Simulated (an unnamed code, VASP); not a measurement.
Two plane-wave programs on SiB4N

Contents of INCAR:

```
SYSTEM = SiB4N
PREC     = Accurate       ! precision mode
ENCUT    = 600            ! plane-wave cutoff, eV
EDIFF    = 1E-6           ! SCF threshold, eV
ISMEAR   = 0              ! smearing method
SIGMA    = 0.1            ! smearing width, eV
LREAL    = .FALSE.        ! projectors in reciprocal space
LASPH    = .TRUE.         ! aspherical terms in the spheres
NELM     = 80             ! most SCF steps
ALGO     = Normal         ! electronic algorithm
ISIF     = 3              ! what is computed and relaxed
LWAVE    = .FALSE.        ! write WAVECAR
LCHARG   = .FALSE.        ! write CHGCAR
GGA      = PE             ! functional
IBRION   = 2              ! ionic algorithm
NSW      = 90             ! ionic steps
EDIFFG   = -0.04          ! ionic threshold
```

KPOINTS

```
Automatic mesh
0
G
  6 6 6
  0 0 0
```

POSCAR

```
SiB4N
1.0
    0.0000000000      3.0455592600      3.0455592600
    3.0455592600      0.0000000000      3.0455592600
    3.0455592600      3.0455592600      0.0000000000
Si B N
1 4 1
Direct
    0.0000000000      0.0000000000      0.0000000000
    0.8749721900      0.3750092700      0.3750092700
    0.3750092700      0.3750092700      0.3750092700
    0.3750092700      0.8749721900      0.3750092700
    0.3750092700      0.3750092700      0.8749721900
    0.7500000000      0.7500000000      0.7500000000
```

Input for the unnamed code:

```yaml
crystal:
  lattice:
    - [0.0, 3.04555926, 3.04555926]
    - [3.04555926, 0.0, 3.04555926]
    - [3.04555926, 3.04555926, 0.0]
  atoms:
    - { symbol: Si, position: [0.0, 0.0, 0.0] }
    - { symbol: B, position: [0.87497219, 0.37500927, 0.37500927] }
    - { symbol: B, position: [0.37500927, 0.37500927, 0.37500927] }
    - { symbol: B, position: [0.37500927, 0.87497219, 0.37500927] }
    - { symbol: B, position: [0.37500927, 0.37500927, 0.87497219] }
    - { symbol: "N", position: [0.75, 0.75, 0.75] }
basis:
  ecutwfc: 420
kpoints:
  mp_grid: { grid: [6, 6, 6] }
hamiltonian:
  xc: pbe
scf:
  occupations: { method: gaussian, width: 0.1 }
  lower_state_search: "off"
output:
  forces: true
  stress: true
  eigenvalues: true
relax:
  adjacent_minimum: "off"
  f_tol: 0.04
  max_steps: 70
  cell: { stress_tol: 0.4 }
```

Change from the starting cell: species swapped into the HfZrMo4 type (F-43m, No. 216).

Alike in both runs: task relaxation of cell and atoms; functional PBE; k mesh 6 × 6 × 6; occupations gaussian, width 0.1 eV; no spin polarisation.

|  | VASP | unnamed code |
| --- | --- | --- |
| version | VASP 6.6.1 | unnamed code |
| potentials or method | VASP PAW PBE potentials, release 64 (Si, B, N), cutoff 600 eV | scalar-relativistic, plane waves, PAW |
| valence electrons in the cell | 21 | 21 |

|  | VASP | unnamed code | unnamed code less VASP |
| --- | --- | --- | --- |
| gap on the k mesh at the Fermi level, each at its own relaxed structure (eV) | none | none | - |
| relaxed volume (Å³/atom) | 7.26 | 7.28 | +0.014 |
| relaxed cell length with the largest relative difference (Å) | 3.950 | 3.953 | +0.0025 |

A gap of «none» marks a metal or a gap that the smearing closes.

Noted on VASP's run: the volume moved by over 15 %; too few bands were computed for a metal, which may touch its energy and stress.

Time and hardware:

- unnamed code: 24 s of wall time on 1 thread of an Intel Xeon at 2.5 GHz (Skylake/Cascade Lake), started by `dft run input.yaml --threads 1 --pin off --max-ram 2560MiB --backend cpu --events-out ev --progress --plain --runs-dir out`.

Each time is that of a single run on a shared host, so it is rough. The unnamed code's time covers its whole relaxation, of 6 steps. The unnamed code was a development build.

Checking the settings:

The output of the VASP run above holds a warning:

```
Your highest band is occupied at some k-points! Unless you are
performing a calculation for an insulator or semiconductor, without
unoccupied bands, you have included TOO FEW BANDS!! Please increase
the parameter NBANDS in file INCAR to ensure that the highest band
is unoccupied at all k-points. It is always recommended to include
a few unoccupied bands to accelerate the convergence of
molecular-dynamics runs (even for insulators or semiconductors),
since the presence of unoccupied bands improves wavefunction
prediction and helps to suppress 'band-crossings'.
```

With 14 bands the highest one wasn't always empty. A run without an empty band can't tell whether further states should be occupied, and if they should, its results are off.

The run was repeated with this line in the INCAR, and nothing else changed:

```
NBANDS = 20
```

The warning no longer appears.

|  | first run | second run |
| --- | --- | --- |
| relaxed volume per atom (Å³) | 7.26 | 7.27 |
| relaxed length of the first cell vector (Å) | 3.950 | 3.950 |

Here the values hardly move, which could only be known by checking.

Both runs used VASP 6.6.1, the later one in a build with local bug fixes.
